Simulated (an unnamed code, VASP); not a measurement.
# TiTe2: VASP beside the unnamed code, part 3 of 3

Wanted: the spread between two codes on one cell, functional and k mesh. The cell is taken from a series of runs on this material, whose earlier steps may have relaxed, scaled, displaced or heated it; both programs get it as it stands.

VASP 6.6.1 and the unnamed code.

So far: Starting point; the unnamed code: zone-centre phonons, PBE, pair 1; VASP: zone-centre phonons, PBE, pair 1; Side by side.

### Step 5. The unnamed code: zone-centre phonons, PBE, pair 2

Level of this step: the unnamed code beside VASP: Kohn-Sham DFT, plane waves, PBE (unnamed code).

Second derivatives magnify differences that forces hide, and they need a tight electronic threshold.

The cell is taken from a series of runs on this material, whose earlier steps may have relaxed, scaled, displaced or heated it; both programs get it as it stands.

Input file input.yaml:

```yaml
crystal:
  lattice:
    - [3.9416872995, 0.0, 0.0]
    - [-1.9708436497, 3.4136013351, 0.0]
    - [0.0, 0.0, 30.424]
  atoms:
    - { symbol: Ti, position: [0.0, 0.0, 0.328687878] }
    - { symbol: Te, position: [0.3333333333, 0.6666666667, 0.3831724294] }
    - { symbol: Te, position: [0.6666666667, 0.3333333333, 0.2742033266] }
  periodic: [true, true, false]
kpoints:
  mp_grid: { grid: [12, 12, 1] }
hamiltonian:
  xc: pbe
  pseudopotentials: { kind: paw, paw: { folder: soft_1 } }
scf:
  occupations: { method: methfessel_paxton, width: 0.2 }
output:
  eigenvalues: true
phonons:
  method: dfpt
```

Command:

```bash
dft run input.yaml --threads 8 --pin off --max-ram 16384MiB --backend cpu --events-out ev --progress --plain --runs-dir out
```

Numbers of over 12 decimals in the logs are rounded to 6 here.

Output:

```text
[...]
Crystal: 3 atoms, lattice volume = 409.366 Å³
Basis set: ecut = 420 eV, 8117 PW (Γ), exchange–correlation on 54×54×432 points (8 copies of the dense FFT grid, shifted against one another)
Bands: 27, of which v1, the nominal top of the filled ones, is band 22 counted from 1 (21 counted from 0)
Symmetry: 12 space group operations
[...]
k-point 2: bands = [... 18 lower, -6.7756, -6.2751, -5.5828, -5.4189, -4.6938, -3.9351, -3.8984, -2.8778, ... 1 higher]
  k-point 42: bands = [... 18 lower, -7.6097, -7.1080, -7.0815, -6.4096, -4.3404, -4.0438, -3.9895, -3.0937, ... 1 higher]
[...]
ASR residual: 1.180e-4 → 0.000e0 eV/Å²; symmetrization residual: 8.615e-5 eV/Å²
[...]
ASR residual per site (eV/Å²): 1.18e-4 6.13e-5 5.47e-5
  Γ frequencies (cm⁻¹): 0.00 0.00 0.00 92.29 92.29 126.12 131.86 131.86 226.20
[...]
[key lines of the parts left out:]
SCF converged after 11 iterations
Free energy (F): -16461.753313 eV
Fermi energy:    -4.996663 eV
```

Wall time 22 s (8 threads of AMD EPYC 9B45 (Zen 5), shared host); peak memory 2.2 GiB.

### Step 6. VASP: zone-centre phonons, PBE, pair 2

The same cell, functional, mesh and smearing now go to VASP, with its own data sets.

Input file INCAR:

```
SYSTEM = TiTe2
PREC = Accurate
ENCUT = 500
EDIFF = 1E-08
NELM = 120
ISMEAR = 1
SIGMA = 0.2
LREAL = .FALSE.
ALGO = Normal
GGA = PE
NBANDS = 18
LASPH = .TRUE.
LORBIT = 11
LWAVE = .FALSE.
LCHARG = .FALSE.
ISIF = 2
LDIPOL = .TRUE.
IDIPOL = 3
DIPOL = 0.5 0.5 0.329
LVHAR = .TRUE.
IBRION = 8
GGA_COMPAT = .FALSE.
NELMDL = -8
KPAR = 2
```

Input file POSCAR:

```
TiTe2
1.0
    3.9416872995      0.0000000000      0.0000000000
   -1.9708436497      3.4136013351      0.0000000000
    0.0000000000      0.0000000000     30.4240000000
Ti Te
1 2
Direct
    0.0000000000      0.0000000000      0.3286878780
    0.3333333333      0.6666666667      0.3831724294
    0.6666666667      0.3333333333      0.2742033266
```

Input file KPOINTS:

```
Automatic mesh
0
Gamma
12 12 1
0 0 0
```

Potentials, in the order of the species: Ti_sv and Te (PBE family, release 64).

Command:

```bash
mpirun -np 2 vasp_std
```

Output:

```text
[... set-up lines as in an earlier step ...]
 entering main loop
       N       E                     dE             d eps       ncg     rms          rms(c)
DAV:   1     0.144338435059E+03    0.14434E+03   -0.97020E+03   836   0.920E+02
DAV:   2     0.975197221538E+00   -0.14336E+03   -0.14111E+03   914   0.212E+02
DAV:   3    -0.177865443775E+02   -0.18762E+02   -0.18695E+02  1276   0.701E+01
DAV:   4    -0.188214271898E+02   -0.10349E+01   -0.10308E+01   948   0.163E+01
[...]
DAV:  31    -0.160888428336E+02   -0.80977E-07    0.22080E-10   584   0.114E-04    0.127E-04
DAV:  32    -0.160888428594E+02   -0.25734E-07    0.28009E-10   490   0.173E-04    0.430E-05
DAV:  33    -0.160888428641E+02   -0.47448E-08    0.10247E-09   438   0.561E-05
   1 F= -.16088843E+02 E0= -.16090209E+02  d E =0.409767E-02
 Linear response reoptimize wavefunctions to high precision
DAV:   1    -0.160888428658E+02   -0.17203E-08    0.10776E-09   512   0.281E-05
DAV:   2    -0.160888428658E+02    0.90949E-11    0.11052E-09   432   0.110E-05
[...]
RMM:  14    -0.435231374820E-01   -0.18634E-07    0.11861E-07  7190   0.116E-04    0.771E-06
RMM:  15    -0.435231493113E-01   -0.11829E-07   -0.17506E-07  7144   0.755E-05    0.265E-06
RMM:  16    -0.435231475931E-01    0.17181E-08   -0.29219E-08  7129   0.546E-05    0.179E-06
 first order change of Fermi-energy   0.37882E-03
 force on displaced ion       2 direction 1 :  -2.658  -0.000   0.001
 Linear response progress:
  Degree of freedom:   4/  4
       N       E                     dE             d eps       ncg     rms          rms(c)
RMM:   1    -0.960709983121E-01   -0.96071E-01   -0.48952E-02  1451   0.195E+00
RMM:   2    -0.748976496981E-01    0.21173E-01   -0.14478E-02  1410   0.498E-01    0.240E-01
RMM:   3    -0.716163766031E-01    0.32813E-02   -0.12476E-02  1378   0.409E-01    0.150E-01
RMM:   4    -0.708212323712E-01    0.79514E-03   -0.16233E-03  1293   0.271E-01    0.934E-02
[...]
RMM:  21    -0.710480198073E-01    0.78144E-07   -0.95136E-08  1671   0.537E-05    0.344E-06
RMM:  22    -0.710480247318E-01   -0.49244E-08    0.13518E-07  1659   0.416E-05    0.167E-06
RMM:  23    -0.710480262275E-01   -0.14957E-08    0.55430E-09  1642   0.348E-05    0.111E-06
 first order change of Fermi-energy   0.71964E-01
 force on displaced ion       2 direction 3 :   0.000  -0.000  -1.955
 Linear response finished
```

From OUTCAR (step 6):

```text
  Total       -1.9467817     -1.9467817      0.0116958     -0.0000000      0.0000000      0.0000000
  in kB       -7.6193259     -7.6193259      0.0457752     -0.0000000      0.0000000      0.0000000
  external PRESSURE =      -5.0642922 kB  Pullay stress =       0.0000000 kB

 POSITION                                       TOTAL-FORCE (eV/Angst)
 -----------------------------------------------------------------------------------
      0.00000      0.00000     10.00000        -0.000000      0.000000     -0.000000
     -0.00000      2.27573     11.65764         0.000000      0.000000      0.007490
      1.97084      1.13787      8.34236        -0.000000      0.000000     -0.007490
 -----------------------------------------------------------------------------------
    total drift:                               -0.000000     -0.000000      0.000004

[... 1 part as in an earlier step ...]

[... 1 further part left out ...]
```

### Step 7. Differences

What differs besides the data sets and the points named for the pairs above, as far as they apply: the data sets hold 44 valence electrons in the unnamed code (on its PAW soft_1 files) and 24 in VASP. Total energies have different zeros and are not compared.

Compared:

| quantity | unnamed code | VASP | difference |
| --- | --- | --- | --- |
| frequency 9 of the sorted lists (cm⁻¹) | 226.2 | 359.2 | -133.0 |

That frequency is where the two lists differ most. Here are all the zone-centre modes by rising frequency (cm⁻¹; imaginary ones negative). Three are rigid translations and should lie at zero:

| program | modes |
| --- | --- |
| unnamed code | 0.0, 0.0, 0.0, 92.3, 92.3, 126.1, 131.9, 131.9, 226.2 |
| VASP | -100.5, -0.6, -0.6, 92.5, 92.5, 126.0, 133.5, 133.5, 359.2 |

Not compared: the zone-centre modes one by one (VASP has an acoustic mode far from zero). Where the cell holds vacuum, a pressure given here is an average over it and none of the material.

### Step 8. Results

```yaml
difference_in_frequency_9_of_the_sorted_lists_zone_centre_phonons_pbe_pair_1: -132 cm⁻¹
difference_in_frequency_9_of_the_sorted_lists_zone_centre_phonons_pbe_pair_2: -133 cm⁻¹
```

**Reading.** The difference in frequency 9 of the sorted lists is -132 cm⁻¹ (zone-centre phonons, PBE, pair 1). The data sets hold unlike numbers of valence electrons (44 in the unnamed code and 24 in VASP), so part of the differences may come from the potentials. What causes the difference of the zone-centre phonons, PBE, pair 1 pair stays open here. What causes the difference of the zone-centre phonons, PBE, pair 2 pair stays open here. Such differences can come from data sets, numerical settings and the points named under the comparisons, not from the functional's error against experiment.

### Going back: the dipole correction in a response run

Step 3, named below, is in an earlier part.

The input of VASP's phonon run in step 6 combines linear response (IBRION = 8) with the dipole correction (LDIPOL). VASP doesn't warn of that, but in this version the combination can spoil the modes that move atoms along the normal. The modes show it: a free slab can be moved in any direction at no cost, so three of them must be zero, yet only two lie within 10 cm⁻¹ of zero.

The rerun leaves the dipole correction out. Changes to INCAR:

```diff
-LDIPOL = .TRUE.
-IDIPOL = 3
-DIPOL = 0.5 0.5 0.329
-LVHAR = .TRUE.
-KPAR = 2
+KPAR = 8
```

KPAR shares the k points among the ranks. Before and after:

| run | LDIPOL |
| --- | --- |
| first run | on |
| rerun | off |
| finite displacements | on |

The modes in cm⁻¹, with imaginary ones negative and each column sorted, so that a row need not be the same vibration throughout:

| no. | first run | rerun | finite displacements | unnamed code, unchanged |
| --- | --- | --- | --- | --- |
| 1 | -100.5 | -0.4 | -0.2 | 0.0 |
| 2 | -0.6 | -0.4 | -0.2 | 0.0 |
| 3 | -0.6 | 0.0 | 0.0 | 0.0 |
| 4 | 92.5 | 92.5 | 92.4 | 92.3 |
| 5 | 92.5 | 92.5 | 92.4 | 92.3 |
| 6 | 126.0 | 125.9 | 126.0 | 126.1 |
| 7 | 133.5 | 133.1 | 133.0 | 131.9 |
| 8 | 133.5 | 133.1 | 133.0 | 131.9 |
| 9 | 359.2 | 226.1 | 225.9 | 226.2 |

Finite displacements (IBRION = 6) are an independent check, and do work with the dipole correction. Row by row, the rerun and that check differ by at most 0.2 cm⁻¹. The first run was on 2 MPI ranks of Intel Xeon Platinum 8259CL at 2.50GHz (Skylake/Cascade Lake), shared host. The new runs used another build of VASP 6.6.1, on 8 MPI ranks of AMD EPYC (Zen 3) in a virtual machine, shared host.

Other runs of this study shared this setting, and were rerun too (modes are numbered from the lowest):

| run | quantity | first | rerun |
| --- | --- | --- | --- |
| PBE phonon run, first cell vector 3.904 Å (step 3) | mode 1 (cm⁻¹) | -100.5 | -0.4 |
|  | mode 9 (cm⁻¹) | 366.0 | 233.8 |

Row by row, the first run and the rerun differ most at no. 1 (-100.5 against -0.4 cm⁻¹) and no. 9 (359.2 against 226.1 cm⁻¹). Row by row, the rerun and the unnamed code differ by at most 1.3 cm⁻¹. The new values replace the first ones. The other numbers above are still those of the first settings.

[Lines on the potential files, build, host, timing and source positions are cut from VASP's logs without a mark.]

[Logs are printed without paths, hosts, clocks, repeated set-up lines and the standing remarks that a program may print on its own settings, such as how far it seeks lower states.]

[Hosts, paths, dates, database ids (printed as entryN), source tags and the programs' standing remarks are cut or masked in the printed files.]

[VASP runs that did not converge can be left out without a line of their own.]
